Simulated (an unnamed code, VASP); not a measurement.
## Two plane-wave programs on Al2BP3

The input INCAR:

```
  ALGO = Normal
  EDIFF = 1E-6
  EDIFFG = -0.01
  ENCUT = 600
  GGA = PE
  IBRION = 2
  ISIF = 3
  ISMEAR = 0
  LASPH = True
  LCHARG = False
  LREAL = False
  LWAVE = False
  NELM = 80
  NSW = 100
  PREC = Accurate
  SIGMA = 0.1
```

The input KPOINTS:

```
k-points
0
Gamma
  12 12 4
```

POSCAR

```
Al2BP3
1.0
    3.0131248833      0.0000000000      0.0000000000
    0.0000000000      3.0131248833      0.0000000000
    0.0000000000      0.0000000000      8.7828453742
Al B P
2 1 3
Direct
    0.0000000000      0.0000000000      0.3176250105
    0.0000000000      0.0000000000      0.6823749895
    0.0000000000      0.0000000000      0.0000000000
    0.5000000000      0.5000000000      0.1282382924
    0.5000000000      0.5000000000      0.5000000000
    0.5000000000      0.5000000000      0.8717617076
```

Input for the unnamed code:

```yaml
crystal:
  lattice:
    - [3.0131248833, 0.0, 0.0]
    - [0.0, 3.0131248833, 0.0]
    - [0.0, 0.0, 8.7828453742]
  atoms:
    - { symbol: Al, position: [0.0, 0.0, 0.3176250105] }
    - { symbol: Al, position: [0.0, 0.0, 0.6823749895] }
    - { symbol: B, position: [0.0, 0.0, 0.0] }
    - { symbol: P, position: [0.5, 0.5, 0.1282382924] }
    - { symbol: P, position: [0.5, 0.5, 0.5] }
    - { symbol: P, position: [0.5, 0.5, 0.8717617076] }
basis:
  ecutwfc: 420
kpoints:
  mp_grid: { grid: [12, 12, 4] }
hamiltonian:
  xc: pbe
scf:
  occupations: { method: gaussian, width: 0.1 }
output:
  forces: true
  stress: true
  eigenvalues: true
  write_density: true
  write_potential: true
  elf: true
  volumetric_format: npy
relax:
  adjacent_minimum: "off"
  f_tol: 0.01
  max_steps: 80
  cell: { stress_tol: 0.05 }
```

Change from the starting cell: species swapped into the Mg3HgAu2 type (P4/mmm, No. 123).

Alike in both runs: task relaxation of cell and atoms; functional PBE; k mesh 12 × 12 × 4; occupations gaussian, width 0.1 eV; no spin polarisation.

|  | VASP | unnamed code |
| --- | --- | --- |
| version | VASP 6.6.1 | unnamed code |
| potentials or method | VASP PAW PBE potentials, release 64 (Al, B, P), cutoff 600 eV | scalar-relativistic, plane waves, PAW |
| valence electrons in the cell | 24 | 24 |

|  | VASP | unnamed code | unnamed code less VASP |
| --- | --- | --- | --- |
| gap on the k mesh at the Fermi level, each at its own relaxed structure (eV) | none | none | - |
| relaxed volume (Å³/atom) | 13.33 | 13.34 | +0.009 |
| relaxed cell length with the largest relative difference (Å) | 2.969 | 2.971 | +0.0017 |

A gap of «none» marks a metal or a gap that the smearing closes.

Noted on VASP's run: too few bands were computed for a metal, which may touch its energy and stress.

How long it took:

- unnamed code: 145 s of wall time on 1 thread of an Intel Xeon at 2.5 GHz (Skylake/Cascade Lake), started by `dft run input.yaml --threads 1 --pin off --max-ram 2560MiB --backend cpu --events-out ev --progress --plain --runs-dir out`.

Each run was timed once on a shared host, so it is rough. The unnamed code's time covers its whole relaxation, of 8 steps. The unnamed code was a development build. These times show the scale of the cost.

Refining the calculation:

The output of the VASP run above holds a warning:

```
Your highest band is occupied at some k-points! Unless you are
performing a calculation for an insulator or semiconductor, without
unoccupied bands, you have included TOO FEW BANDS!! Please increase
the parameter NBANDS in file INCAR to ensure that the highest band
is unoccupied at all k-points. It is always recommended to include
a few unoccupied bands to accelerate the convergence of
molecular-dynamics runs (even for insulators or semiconductors),
since the presence of unoccupied bands improves wavefunction
prediction and helps to suppress 'band-crossings'.
```

With 16 bands the highest one wasn't always empty. A run without an empty band can't tell whether further states should be occupied, and if they should, its results are off.

So the calculation was run again with this line in the INCAR, and nothing else changed:

```
NBANDS = 23
```

The warning no longer appears.

|  | first run | second run |
| --- | --- | --- |
| relaxed volume per atom (Å³) | 13.33 | 13.33 |
| relaxed length of the first cell vector (Å) | 2.969 | 2.969 |

Here the values hardly move, which could only be known by checking.

Both runs used VASP 6.6.1, the later one in a build with local bug fixes.
